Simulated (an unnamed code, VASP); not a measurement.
# Cross-check of BN (Qingsongite) between VASP and the unnamed code, part 3 of 3

One calculation is typed for both programs; each brings its own data sets. How far apart do they land? The structure shown comes from an earlier run, which isn't shown and may have moved the atoms alone.

VASP 6.6.1 and the unnamed code.

So far: unnamed code: elastic constants, PBEsol, pair 1; VASP: elastic constants, PBEsol, pair 1; Differences; the unnamed code: elastic constants, PBEsol, pair 2; VASP: elastic constants, PBEsol, pair 2; Comparison.

## (8) the unnamed code: elastic constants, PBEsol, pair 3

Level of this step: the unnamed code beside VASP: Kohn-Sham DFT, plane waves, PBEsol (unnamed code).

Elastic constants are differences of stresses under small strains, so they test the stress and the mesh. The cell compared in this pair holds 11.72 Å³, against 12.43 Å³ for the pair before.

The structure shown comes from an earlier run, which isn't shown and may have moved the atoms alone.

File input.yaml:

```yaml
crystal:
  lattice:
    - [0.0, 1.8028456643, 1.8028456643]
    - [1.8028456643, 0.0, 1.8028456643]
    - [1.8028456643, 1.8028456643, 0.0]
  atoms:
    - { symbol: B, position: [0.0, 0.0, 0.0] }
    - { symbol: "N", position: [0.25, 0.25, 0.25] }
kpoints:
  mp_grid: { grid: [10, 10, 10] }
hamiltonian:
  xc: pbesol
scf:
  occupations: { method: gaussian, width: 0.02 }
output:
  forces: true
  stress: true
  eigenvalues: true
elastic:
  mode: relaxed_ion
  stencil: two_point
```

On the command line:

```bash
dft run input.yaml --threads 4 --pin off --max-ram 8192MiB --backend cpu --events-out ev --progress --plain --runs-dir out
```

Numbers of over 12 decimals in the logs are rounded to 6 here.

The program printed:

```text
[...]
Crystal: 2 atoms, lattice volume = 11.719 Å³
Basis set: ecut = 420 eV, 259 PW (Γ), exchange–correlation on 36×36×36 points (8 copies of the dense FFT grid, shifted against one another)
Bands: 8, of which v1, the nominal top of the filled ones, is band 4 counted from 1 (3 counted from 0)
Symmetry: 24 space group operations
[...]
k-points: 47 of 1000 (time reversal used)
[...]
2.000e-3       1.5806        -533.8363726       5   12901    259   relax 0 steps, max|allowed force component| 1.10e-16 eV/Å
[...]
δ    σ_23 (GPa)             F (eV)   n_scf  n_hpsi   n_pw
    -2.000e-3      -0.9122        -533.8364435       5   20214    259   relax 3 steps, max|allowed force component| 4.55e-7 eV/Å
     2.000e-3       0.9122        -533.8364435       5   20267    259   relax 2 steps, max|allowed force component| 2.50e-7 eV/Å
[key lines of the parts left out:]
SCF converged after 7 iterations
Free energy (F): -533.836489 eV
Fermi energy:    13.407897 eV
P = ⅓ Tr σ = -0.0014 GPa (-0.014 kbar)
```

Wall time 4.6 s (4 threads of Arm Neoverse V1, shared host); peak memory 0.3 GiB.

## (9) VASP: elastic constants, PBEsol, pair 3

The same cell, functional, mesh and smearing now go to VASP, with its own data sets.

File INCAR:

```
SYSTEM = BN
PREC = Accurate
ENCUT = 600
EDIFF = 1E-08
NELM = 120
ISMEAR = 0
SIGMA = 0.02
LREAL = .FALSE.
ALGO = Normal
GGA = PS
NBANDS = 10
LORBIT = 11
LWAVE = .FALSE.
LCHARG = .FALSE.
ISIF = 3
IBRION = 6
NFREE = 2
POTIM = 0.015
NSW = 1
LASPH = .TRUE.
GGA_COMPAT = .FALSE.
EFERMI = MIDGAP
```

File POSCAR:

```
BN
1.0
    0.0000000000      1.8028456643      1.8028456643
    1.8028456643      0.0000000000      1.8028456643
    1.8028456643      1.8028456643      0.0000000000
B N
1 1
Direct
    0.0000000000      0.0000000000      0.0000000000
    0.2500000000      0.2500000000      0.2500000000
```

File KPOINTS:

```
Automatic mesh
0
Gamma
10 10 10
0 0 0
```

The projector-augmented-wave data sets are B and N (PBE family, release 64).

On the command line:

```bash
mpirun -np 1 vasp_std
```

The program printed:

```text
[... set-up lines as in an earlier step ...]
 entering main loop
       N       E                     dE             d eps       ncg     rms          rms(c)
DAV:   1     0.132924313984E+02    0.13292E+02   -0.54660E+03   940   0.886E+02
DAV:   2    -0.186875846866E+02   -0.31980E+02   -0.30767E+02  1118   0.195E+02
DAV:   3    -0.193075160428E+02   -0.61993E+00   -0.61908E+00  1130   0.243E+01
DAV:   4    -0.193083435188E+02   -0.82748E-03   -0.82745E-03  1032   0.939E-01
[...]
DAV:  11    -0.183506410116E+02   -0.17870E-05   -0.40288E-06  1076   0.163E-02    0.724E-03
DAV:  12    -0.183506410609E+02   -0.49269E-07   -0.10268E-06  1078   0.747E-03    0.340E-04
DAV:  13    -0.183506410582E+02    0.26824E-08   -0.13990E-08   838   0.129E-03
   1 F= -.18350641E+02 E0= -.18350641E+02  d E =0.000000E+00
[... from here on, the cycles between the ionic steps are left out ...]
   2 F= -.18344529E+02 E0= -.18344529E+02  d E =0.000000E+00
   3 F= -.18343681E+02 E0= -.18343681E+02  d E =0.000000E+00
   8 F= -.18346841E+02 E0= -.18346841E+02  d E =0.000000E+00
   9 F= -.18346841E+02 E0= -.18346841E+02  d E =0.000000E+00
  10 F= -.18346841E+02 E0= -.18346841E+02  d E =0.000000E+00
  11 F= -.18346841E+02 E0= -.18346841E+02  d E =0.000000E+00
  12 F= -.18346841E+02 E0= -.18346841E+02  d E =0.000000E+00
  13 F= -.18346841E+02 E0= -.18346841E+02  d E =0.000000E+00
  14 F= -.18347858E+02 E0= -.18347858E+02  d E =0.000000E+00
  15 F= -.18347858E+02 E0= -.18347858E+02  d E =0.000000E+00
  16 F= -.18347858E+02 E0= -.18347858E+02  d E =0.000000E+00
  17 F= -.18347858E+02 E0= -.18347858E+02  d E =0.000000E+00
 Finite differences progress:
  Degree of freedom:   8/  8
  Displacement:        2/  2
  Total:              16/ 16
```

Hardware: 1 MPI rank of Intel Xeon Platinum 8375C at 2.90GHz (Ice Lake), shared host.

Parts of OUTCAR (step 9):

```text
  Total        0.0267580      0.0294308      0.0294308      0.0000000      0.0391157      0.0000000
  in kB        3.6581299      4.0235316      4.0235316      0.0000000      5.3475591      0.0000000
  external PRESSURE =       3.9017311 kB  Pullay stress =       0.0000000 kB

 POSITION                                       TOTAL-FORCE (eV/Angst)
 -----------------------------------------------------------------------------------
      0.00000      0.00000      0.00000        -0.370929      0.000000      0.000000
      0.88642      0.90142      0.90142         0.370929     -0.000000     -0.000000
 -----------------------------------------------------------------------------------
    total drift:                               -0.000116     -0.000001     -0.000001

  FREE ENERGIE OF THE ION-ELECTRON SYSTEM (eV)
  ---------------------------------------------------
  free  energy   TOTEN  =       -18.3478582732 eV

  energy  without entropy=      -18.3478582732  energy(sigma->0) =      -18.34785827

[... 3 further parts left out ...]
[key lines of the parts left out:]
E-fermi :   9.6657
```

Levels, forces or a CONTCAR printed for this step are those of its last displaced cell, not of the structure at rest.

## (10) Differences

Both answers:

| quantity | unnamed code | VASP | difference |
| --- | --- | --- | --- |
| C11 (GPa) | 792.7 | 793.8 | -0.13 % |
| C22 (GPa) | 792.7 | 793.8 | -0.13 % |
| C33 (GPa) | 792.7 | 793.8 | -0.13 % |
| C12 (GPa) | 182.8 | 184.7 | -1.01 % |
| C13 (GPa) | 182.8 | 184.7 | -1.01 % |
| C23 (GPa) | 182.8 | 184.7 | -1.01 % |
| C44 (GPa) | 456.1 | 458.2 | -0.46 % |
| C55 (GPa) | 456.1 | 458.2 | -0.46 % |
| C66 (GPa) | 456.1 | 458.2 | -0.46 % |

## (11) Outcome

- difference in C44 (elastic constants, PBEsol, pair 1): -3.1 %
- difference in C44 (elastic constants, PBEsol, pair 2): -0.51 %
- difference in C12 (elastic constants, PBEsol, pair 3): -1.0 %

**Reading.** The difference in C44 is -3.1 % (elastic constants, PBEsol, pair 1), within the 5 % picked in this series as the mark of a large difference. 2 further pairs of this series are not shown here. Such differences can come from data sets, numerical settings and the points named under the comparisons, not from the functional's error against experiment.

## Correction: too coarse a k mesh for elastic constants

The run discussed here is from an earlier part, so its input isn't shown above.

The elastic constants of VASP's elastic run of BN at PBEsol with a volume of 10.69 Å³ an atom come from the Γ point alone. They are small differences of stresses, which magnify any error of sampling. VASP doesn't warn of that. The tensor has a negative eigenvalue, which would make the crystal mechanically unstable.

Below, "first run" is VASP's elastic run of BN at PBEsol with a volume of 10.69 Å³ an atom, whose input and log are not printed here. The reruns have denser meshes. The cell needs mending first: a single point on an 18×18×18 mesh shows a stress of up to 72.4 GPa on it. It is relaxed there (ISIF = 3; 2 runs), which takes its volume from 10.69 to 5.86 Å³ an atom, and the series runs on that cell. The relaxation frees the cell's shape and the atoms too, within their symmetry. So the new constants are those of the relaxed structure (space group No. 216), which lies 1.782 eV an atom below the first run's on that mesh, and needn't be the material's lowest. Changes from the first run's INCAR to the rerun's:

```diff
+KPAR = 4
```

The rerun's KPOINTS:

```
Automatic mesh
0
Gamma
14 14 14
0 0 0
```

KPAR sets how the ranks divide the work, and VASP may round the number of bands up to suit it. The runs side by side:

| run | k mesh | volume (Å³/atom) | C11 (GPa) | C12 (GPa) | C44 (GPa) |
| --- | --- | --- | --- | --- | --- |
| first run | 1×1×1 | 10.69 | 156.9 | 131.2 | -181.0 |
| the same again | 1×1×1 | 10.69 | 156.9 | 131.2 | -181.0 |
| test | 12×12×12 | 5.86 | 792.7 | 184.0 | 457.3 |
| rerun | 14×14×14 | 5.86 | 792.7 | 184.0 | 457.4 |

The last two rows agree within 0.1 GPa, so the tabulated values have converged to about that. The first run was on 1 MPI rank of Intel Xeon Platinum 8375C at 2.90GHz (Ice Lake), shared host. The later ones used another build of VASP 6.6.1, on AMD EPYC (Zen 3 and Zen 4) in virtual machines on shared hosts.

C11 goes from 156.9 to 792.7 GPa, C12 goes from 131.2 to 184.0 GPa (+40.2 %) and C44 goes from -181.0 to 457.4 GPa. The rerun's tensor is that of a stable crystal, so the instability came from the set-up. The first constants, modes and cell are no properties of BN. The unnamed code's run of that pair had the same setting and wasn't repeated, so the pair only shows how the two programs differ on such a set-up.

[Lines on the potential files, build, host, timing and source positions are cut from VASP's logs without a mark.]

[Logs are printed without paths, hosts, clocks, repeated set-up lines and the standing remarks that a program may print on its own settings, such as how far it seeks lower states.]

[Hosts, paths, dates, database ids (printed as entryN), source tags and the programs' standing remarks are cut or masked in the printed files.]

[VASP runs that did not converge can be left out without a line of their own.]
